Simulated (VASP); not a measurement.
# PbC (Pm-3m) in VASP: further runs

PbC is run at these levels: PBE; tasks: vibrations by perturbation theory.

Everything below comes from runs of VASP 6.6.1. Logs are shortened: lines on timing, memory, paths and dates and some standing lists are left out, and cuts for length are marked.

### Step 1. The cell of the first run

It takes space group Pm-3m (No. 221, cubic). Conventional cell: a = 3.200 Å, b = 3.200 Å, c = 3.200 Å, α = 90.00°, β = 90.00°, γ = 90.00°. C (site symmetry m-3m) has 8 Pb at 2.77 Å and 6 C at 3.20 Å within 3.7 Å. Within 3.7 Å of Pb (site symmetry m-3m) lie 8 C at 2.77 Å and 6 Pb at 3.20 Å.

### Step 2. Vibrations by perturbation theory, PBE

INCAR

```
SYSTEM = PbC
ALGO     = Normal         ! electronic algorithm
EDIFF    = 1E-8           ! SCF threshold, eV
ENCUT    = 520            ! plane-wave cutoff, eV
GGA      = PE             ! functional
IBRION   = 8              ! ionic algorithm
ISIF     = 2              ! what is computed and relaxed
ISMEAR   = -1             ! smearing method
LASPH    = .TRUE.         ! aspherical terms in the spheres
LCHARG   = .TRUE.         ! write CHGCAR
LREAL    = .FALSE.        ! projectors in reciprocal space
LWAVE    = .FALSE.        ! write WAVECAR
NBANDS   = 16             ! bands
NELM     = 80             ! most SCF steps
NSW      = 1              ! ionic steps
PREC     = Accurate       ! precision mode
SIGMA    = 0.15           ! smearing width, eV
```

KPOINTS

```
k-points
0
G
  14 14 14
  0 0 0
```

POSCAR

```
PbC
1.0
    3.2004000000      0.0000000000      0.0000000000
    0.0000000000      3.2004000000      0.0000000000
    0.0000000000      0.0000000000      3.2004000000
C Pb
1 1
Direct
    0.0000000000      0.0000000000      0.0000000000
    0.5000000000      0.5000000000      0.5000000000
```

Potentials or basis: VASP PAW PBE potentials, release 64 (C, Pb_d).

Command:

```console
cat potpaw_PBE.64/C/POTCAR potpaw_PBE.64/Pb_d/POTCAR > POTCAR
mpirun -np 1 vasp_std > vasp.out
```

OUTCAR:

```text
SYSTEM = PbC
   EDIFF = 1E-8
   ENCUT = 520
   GGA = PE
   IBRION = 8
   ISIF = 2
   ISMEAR = -1
   LASPH = .TRUE.
   LREAL = .FALSE.
   NELM = 80
   NSW = 1
   PREC = Accurate

 ion  position               nearest neighbor table
   1  0.000  0.000  0.000-   2 2.77   2 2.77   2 2.77   2 2.77   2 2.77   2 2.77   2 2.77   2 2.77

   2  0.500  0.500  0.500-   1 2.77   1 2.77   1 2.77   1 2.77   1 2.77   1 2.77   1 2.77   1 2.77

  LATTYP: Found a simple cubic cell.
 ALAT       =     3.2004000000

  Lattice vectors:

 A1 = (   3.2004000000,   0.0000000000,   0.0000000000)
 A2 = (   0.0000000000,   3.2004000000,   0.0000000000)
 A3 = (   0.0000000000,   0.0000000000,   3.2004000000)

Analysis of symmetry for initial positions (statically):
=====================================================================
 Subroutine PRICEL returns:
 Original cell was already a primitive cell.

 Routine SETGRP: Setting up the symmetry group for a
 simple cubic supercell.

 Subroutine GETGRP returns: Found 48 space group operations
 (whereof 48 operations were pure point group operations)
 out of a pool of 48 trial point group operations.

The static configuration has the point symmetry O_h .

Analysis of symmetry for dynamics (positions and initial velocities):
=====================================================================
 Subroutine PRICEL returns:
 Original cell was already a primitive cell.

 Routine SETGRP: Setting up the symmetry group for a
 simple cubic supercell.

 Subroutine GETGRP returns: Found 48 space group operations
 (whereof 48 operations were pure point group operations)
 out of a pool of 48 trial point group operations.

The dynamic configuration has the point symmetry O_h .

 Subroutine INISYM returns: Found 48 space group operations
 (whereof 48 operations are pure point group operations),
 and found     1 'primitive' translations

----------------------------------------------------------------------------------------

                                     Primitive cell

  volume of cell :      32.7803

  direct lattice vectors                    reciprocal lattice vectors
     3.200400000  0.000000000  0.000000000     0.312460942  0.000000000  0.000000000
     0.000000000  3.200400000  0.000000000     0.000000000  0.312460942  0.000000000
     0.000000000  0.000000000  3.200400000     0.000000000  0.000000000  0.312460942

  length of vectors
     3.200400000  3.200400000  3.200400000     0.312460942  0.312460942  0.312460942

  position of ions in fractional coordinates (direct lattice)
     0.000000000  0.000000000  0.000000000
     0.500000000  0.500000000  0.500000000

  ion indices of the primitive-cell ions
   primitive index   ion index
                 1           1
                 2           2

----------------------------------------------------------------------------------------

 KPOINTS: k-points

Automatic generation of k-mesh.
 Grid dimensions read from file:
 generate k-points for:   14   14   14

 Generating k-lattice:

  Cartesian coordinates                     Fractional coordinates (reciprocal lattice)
     0.022318639  0.000000000  0.000000000     0.071428571  0.000000000  0.000000000
     0.000000000  0.022318639  0.000000000     0.000000000  0.071428571  0.000000000
     0.000000000  0.000000000  0.022318639     0.000000000  0.000000000  0.071428571

  Length of vectors
     0.022318639  0.022318639  0.022318639
[... 76 lines left out ...]
  Fermi-wavevector in a.u.,A,eV,Ry     =   1.340586  2.533341 24.452000  1.797171
  Thomas-Fermi vector in A             =   2.468887
   LORBIT       =      0    0 simple, 1 ext, 2 COOP (PROOUT), +10 PAW based schemes
   GGA     = PE    functional components
   LHFCALC =     F    Hartree Fock is set to
   AEXX    =    0.0000 exact exchange contribution
   IVDW    =     0    specifies the selected vdW correction
   LEPSILON=     F    determine dielectric tensor
   LRPA    =     F    only Hartree local field effects (RPA)
 non-spin polarized calculation
  energy-cutoff  :      520.00
  volume of cell :       32.78
 maximum number of plane-waves:       912
 NGX is ok and might be reduce to    24
   NGX = 11   NGY = 11   NGZ = 11

--------------------------------------- Ionic step        1  -------------------------------------------

 number of electron      18.0000008 magnetization

 Free energy of the ion-electron system (eV)
  ---------------------------------------------------
  ext. energy  EPLUGINS =         0.00000000
  ---------------------------------------------------
  free energy    TOTEN  =        -8.22024837 eV

  energy without entropy =       -8.11841020  energy(sigma->0) =       -8.16932928

 E-fermi :   8.2374     XC(G=0): -11.4535

 val. band max:        8.2267459104   @ k =   0.4286   0.2143   0.1429
 cond. band min:       8.2511393980   @ k =   0.4286   0.0714   0.0000
 fundamental gap:      0.0243934875
 Fermi energy:         8.2373612020

 k-point     1 :       0.0000    0.0000    0.0000
  band No.  band energies     occupation
      1      -8.8790      2.00000
      2      -8.8790      2.00000
      3      -8.2229      2.00000
      4      -8.2229      2.00000
      5      -8.2229      2.00000
      6      -5.6240      2.00000
[... 433 lines left out ...]
      3      -8.4030      2.00000
      4      -8.3699      2.00000
      5      -8.2788      2.00000
      6      -3.0351      2.00000
[... 8 lines left out ...]
     15      22.5820      0.00000
     16      23.9747      0.00000

 [... further k-points ...]

------------------------ aborting loop because EDIFF is reached ----------------------------------------

  FORCE on cell =-STRESS in cart. coord.  units (eV):
  Direction    XX          YY          ZZ          XY          YZ          ZX
  --------------------------------------------------------------------------------------
  -------------------------------------------------------------------------------------
  Total        1.2801408      1.2801408      1.2801408     -0.0000000     -0.0000000      0.0000000
  in kB       62.5684716     62.5684716     62.5684716     -0.0000000     -0.0000000      0.0000000
  external PRESSURE =      62.5684716 kB  Pullay stress =       0.0000000 kB

 VOLUME and BASIS-vectors are now :
 -----------------------------------------------------------------------------
  energy-cutoff  :      520.00
  volume of cell :       32.78
      direct lattice vectors                 reciprocal lattice vectors
     3.200400000  0.000000000  0.000000000     0.312460942  0.000000000  0.000000000
     0.000000000  3.200400000  0.000000000     0.000000000  0.312460942  0.000000000
     0.000000000  0.000000000  3.200400000     0.000000000  0.000000000  0.312460942

 POSITION                                       TOTAL-FORCE (eV/Angst)
 -----------------------------------------------------------------------------------
      0.00000      0.00000      0.00000         0.000000      0.000000      0.000000
      1.60020      1.60020      1.60020         0.000000      0.000000      0.000000
 -----------------------------------------------------------------------------------
    total drift:                                0.000000     -0.000000     -0.000000

  FREE ENERGIE OF THE ION-ELECTRON SYSTEM (eV)
  ---------------------------------------------------
  free  energy   TOTEN  =        -8.2202483684 eV

  energy  without entropy=       -8.1184101977  energy(sigma->0) =       -8.16932928

[... ionic steps 2 to 3 ...]

--------------------------------------- Ionic step        4  -------------------------------------------

------------------------ aborting loop because EDIFF is reached ----------------------------------------

[... ionic steps 5 to 6 ...]

--------------------------------------- Ionic step        7  -------------------------------------------

 Free energy of the ion-electron system (eV)
  ---------------------------------------------------
  ---------------------------------------------------
  free energy    TOTEN  =        -0.32263278 eV

  energy without entropy =       -0.32263279

------------------------ aborting loop because EDIFF is reached ----------------------------------------

 INTERNAL STRAIN TENSOR  FOR ION    2  DIRECTION 1   (eV/Angst):
 -----------------------------------------------------------------------------
     0.01225  0.00000  0.00000
     0.00000 -0.00376  0.00000
    -0.00000  0.00000 -0.00376

 INTERNAL STRAIN TENSOR FOR ION    2 for displacements in x,y,z  (eV/Angst):
          X           Y           Z          XY          YZ          ZX
  --------------------------------------------------------------------------------
  x     0.00000     0.00000     0.00000     0.00000     0.00000     0.00000
  y     0.00000     0.00000     0.00000     0.00000     0.00000     0.00000
  z     0.00000     0.00000     0.00000     0.00000     0.00000     0.00000

 SECOND DERIVATIVES (NOT SYMMETRIZED)
 ------------------------------------
               1X          1Y          1Z          2X          2Y          2Z
  1X     0.019456    0.000000   -0.000000   -0.019456   -0.000000    0.000000
  1Y     0.000000    0.019456    0.000000   -0.000000   -0.019456   -0.000000
  1Z     0.000000    0.000000    0.019456   -0.000000   -0.000000   -0.019456
  2X    -0.017379   -0.000000    0.000000    0.017379    0.000000   -0.000000
  2Y    -0.000000   -0.017379    0.000000    0.000000    0.017379   -0.000000
  2Z     0.000000    0.000000   -0.017379   -0.000000   -0.000000    0.017379

 Eigenvectors and eigenvalues of the dynamical matrix
 ----------------------------------------------------

   1 f  =    0.007883 THz     0.049530 2PiTHz    0.262947 cm-1     0.032601 meV
             X         Y         Z           dx          dy          dz
      0.000000  0.000000  0.000000     0.000000   -0.149428    0.164430
      1.600200  1.600200  1.600200    -0.000000   -0.655730    0.721562
[... 21 lines left out ...]
   6 f/i=    0.645325 THz     4.054695 2PiTHz   21.525719 cm-1     2.668848 meV
             X         Y         Z           dx          dy          dz
      0.000000  0.000000  0.000000     0.000000    0.975005   -0.000000
      1.600200  1.600200  1.600200    -0.000000   -0.222184    0.000000

--------------------------------------------------------------------------------------------------------

 ELASTIC MODULI CONTR FROM IONIC RELAXATION (kBar)
 Direction    XX          YY          ZZ          XY          YZ          ZX
 --------------------------------------------------------------------------------
 XX           0.0000      0.0000      0.0000      0.0000      0.0000      0.0000
 YY           0.0000      0.0000      0.0000      0.0000      0.0000      0.0000
 ZZ           0.0000      0.0000      0.0000      0.0000      0.0000      0.0000
 XY           0.0000      0.0000      0.0000      0.0000      0.0000      0.0000
 YZ           0.0000      0.0000      0.0000      0.0000      0.0000      0.0000
 ZX           0.0000      0.0000      0.0000      0.0000      0.0000      0.0000
 --------------------------------------------------------------------------------
```

Wall time 1.7 min (1 thread of Intel Xeon 6975P-C (Granite Rapids), shared host); peak memory 0.4 GiB.

Results:

- Highest phonon frequency at Γ: 0 cm⁻¹
- Most unstable mode: 22i cm⁻¹

Phonon frequencies in cm⁻¹ (negative: imaginary):
```
              q point        frequencies
(0.000, 0.000, 0.000)  -22 -22 -22 0 0 0
```

Caveat: the cell stands under pressure or tension, which shifts response properties; some modes are imaginary; spin-orbit coupling is left out, which moves the levels of the heavy elements.

### Step 3. Vibrations by perturbation theory, PBE

This run uses another cell than the first one, of 17.44 Å³/atom.

INCAR

```
  ALGO = Normal
  EDIFF = 1E-8
  ENCUT = 520
  GGA = PE
  IBRION = 8
  ISIF = 2
  ISMEAR = -1
  LASPH = True
  LCHARG = False
  LREAL = False
  LWAVE = False
  NELM = 60
  NSW = 1
  PREC = Accurate
  SIGMA = 0.15
```

KPOINTS

```
k-points
0
Gamma
  14 14 14
```

POSCAR

```
PbC
1.0
    3.2671000000      0.0000000000      0.0000000000
    0.0000000000      3.2671000000      0.0000000000
    0.0000000000      0.0000000000      3.2671000000
C Pb
1 1
Direct
    0.0000000000      0.0000000000      0.0000000000
    0.5000000000      0.5000000000      0.5000000000
```

Potentials or basis: VASP PAW PBE potentials, release 64 (C, Pb_d).

Command:

```console
cat potpaw_PBE.64/C/POTCAR potpaw_PBE.64/Pb_d/POTCAR > POTCAR
mpirun -np 1 vasp_std > vasp.out
```

OUTCAR:

```text
EDIFF = 1E-8
   ENCUT = 520
   GGA = PE
   IBRION = 8
   ISIF = 2
   ISMEAR = -1
   LASPH = True
   LREAL = False
   NELM = 60
   NSW = 1
   PREC = Accurate

 ion  position               nearest neighbor table
   1  0.000  0.000  0.000-   2 2.83   2 2.83   2 2.83   2 2.83   2 2.83   2 2.83   2 2.83   2 2.83

   2  0.500  0.500  0.500-   1 2.83   1 2.83   1 2.83   1 2.83   1 2.83   1 2.83   1 2.83   1 2.83

  LATTYP: Found a simple cubic cell.
 ALAT       =     3.2671000000

  Lattice vectors:

 A1 = (   3.2671000000,   0.0000000000,   0.0000000000)
 A2 = (   0.0000000000,   3.2671000000,   0.0000000000)
 A3 = (   0.0000000000,   0.0000000000,   3.2671000000)

Analysis of symmetry for initial positions (statically):
=====================================================================
 Subroutine PRICEL returns:
 Original cell was already a primitive cell.

 Routine SETGRP: Setting up the symmetry group for a
[... 612 lines left out ...]

 INTERNAL STRAIN TENSOR  FOR ION    2  DIRECTION 1   (eV/Angst):
 -----------------------------------------------------------------------------
     0.00130  0.00000 -0.00000
     0.00000 -0.00158 -0.00000
    -0.00000 -0.00000 -0.00158

 INTERNAL STRAIN TENSOR FOR ION    2 for displacements in x,y,z  (eV/Angst):
          X           Y           Z          XY          YZ          ZX
  --------------------------------------------------------------------------------
  x     0.00000     0.00000     0.00000     0.00000     0.00000     0.00000
  y     0.00000     0.00000     0.00000     0.00000     0.00000     0.00000
  z     0.00000     0.00000     0.00000     0.00000     0.00000     0.00000

 SECOND DERIVATIVES (NOT SYMMETRIZED)
 ------------------------------------
               1X          1Y          1Z          2X          2Y          2Z
  1X     0.387169   -0.000000    0.000000   -0.387169    0.000000   -0.000000
  1Y     0.000000    0.387169   -0.000000   -0.000000   -0.387169    0.000000
  1Z     0.000000    0.000000    0.387169   -0.000000   -0.000000   -0.387169
  2X    -0.397467   -0.000000   -0.000000    0.397467    0.000000    0.000000
  2Y    -0.000000   -0.397467   -0.000000    0.000000    0.397467    0.000000
  2Z     0.000000    0.000000   -0.397467   -0.000000   -0.000000    0.397467

 Eigenvectors and eigenvalues of the dynamical matrix
 ----------------------------------------------------

   1 f  =    0.008731 THz     0.054856 2PiTHz    0.291221 cm-1     0.036107 meV
             X         Y         Z           dx          dy          dz
      0.000000  0.000000  0.000000    -0.236495   -0.015615   -0.001403
      1.633550  1.633550  1.633550    -0.969379   -0.064005   -0.005750
[... 21 lines left out ...]
   6 f/i=    2.889124 THz    18.152901 2PiTHz   96.370799 cm-1    11.948451 meV
             X         Y         Z           dx          dy          dz
      0.000000  0.000000  0.000000    -0.000000   -0.000000    0.971506
      1.633550  1.633550  1.633550    -0.000000   -0.000000   -0.237014

--------------------------------------------------------------------------------------------------------

 ELASTIC MODULI CONTR FROM IONIC RELAXATION (kBar)
 Direction    XX          YY          ZZ          XY          YZ          ZX
 --------------------------------------------------------------------------------
 XX           0.0000      0.0000      0.0000      0.0000      0.0000      0.0000
 YY           0.0000      0.0000      0.0000      0.0000      0.0000      0.0000
 ZZ           0.0000      0.0000      0.0000      0.0000      0.0000      0.0000
 XY           0.0000      0.0000      0.0000      0.0000      0.0000      0.0000
 YZ           0.0000      0.0000      0.0000      0.0000      0.0000      0.0000
 ZX           0.0000      0.0000      0.0000      0.0000      0.0000      0.0000
 --------------------------------------------------------------------------------
```

stdout:

```text
POSCAR found type information on POSCAR C Pb
 POSCAR found :  2 types and       2 ions
 scaLAPACK will be used
 LDA part: xc-table for (Slater+PW92), standard interpolation
 POSCAR, INCAR and KPOINTS ok, starting setup
 FFT: planning ... GRIDC
 FFT: planning ... GRID_SOFT
 FFT: planning ... GRID
 WAVECAR not read
[... 19 lines left out ...]
|                                                                             |
 -----------------------------------------------------------------------------

 Linear response reoptimize wavefunctions to high precision
 Linear response DOF=           2
 Linear response progress:
 first order change of Fermi-energy  -0.66909E-03
 force on displaced ion       1 direction 1 :   0.387   0.000  -0.000
 Linear response progress:
 first order change of Fermi-energy   0.12545E-02
 force on displaced ion       2 direction 1 :   0.397  -0.000   0.000
 Linear response finished
```

It took 95 s on 1 thread of Intel Xeon 6975P-C (Granite Rapids), shared host; peak memory 0.38 GiB.

Results:

| Item | Value |
| --- | --- |
| Highest phonon frequency at Γ | 0 cm⁻¹ |
| Most unstable mode | 96i cm⁻¹ |

Phonon frequencies in cm⁻¹ (negative: imaginary):
```
              q point        frequencies
(0.000, 0.000, 0.000)  -96 -96 -96 0 0 0
```

Caveat: some modes are imaginary; spin-orbit coupling is left out, which moves the levels of the heavy elements.

A closer look at the VASP input:

There is a warning in the output of one of the VASP runs behind these results (PbC, PBE, 14×14×14 mesh):

```
Your highest band is occupied at some k-points! Unless you are
performing a calculation for an insulator or semiconductor, without
unoccupied bands, you have included TOO FEW BANDS!! Please increase
the parameter NBANDS in file INCAR to ensure that the highest band
is unoccupied at all k-points. It is always recommended to include
a few unoccupied bands to accelerate the convergence of
molecular-dynamics runs (even for insulators or semiconductors),
since the presence of unoccupied bands improves wavefunction
prediction and helps to suppress 'band-crossings'.
```

With 13 bands the highest one wasn't always empty. A run without an empty band can't tell whether further states should be occupied, and if they should, its results are off.

So the calculation was run again with this line in the INCAR, and nothing else changed:

```
NBANDS = 19
```

The warning no longer appears.

|  | first run | second run |
| --- | --- | --- |
| lowest mode of the calculated cell (cm⁻¹) | -96 | -96 |
| highest mode of the calculated cell (cm⁻¹) | 0 | 0 |

A negative frequency stands for an imaginary one. Here the values hardly move, which could only be known by checking.

Both runs used VASP 6.6.1, the later one in a build with local bug fixes. The second took 226 s on one core of an Intel Xeon Platinum 8375C, on a shared host.
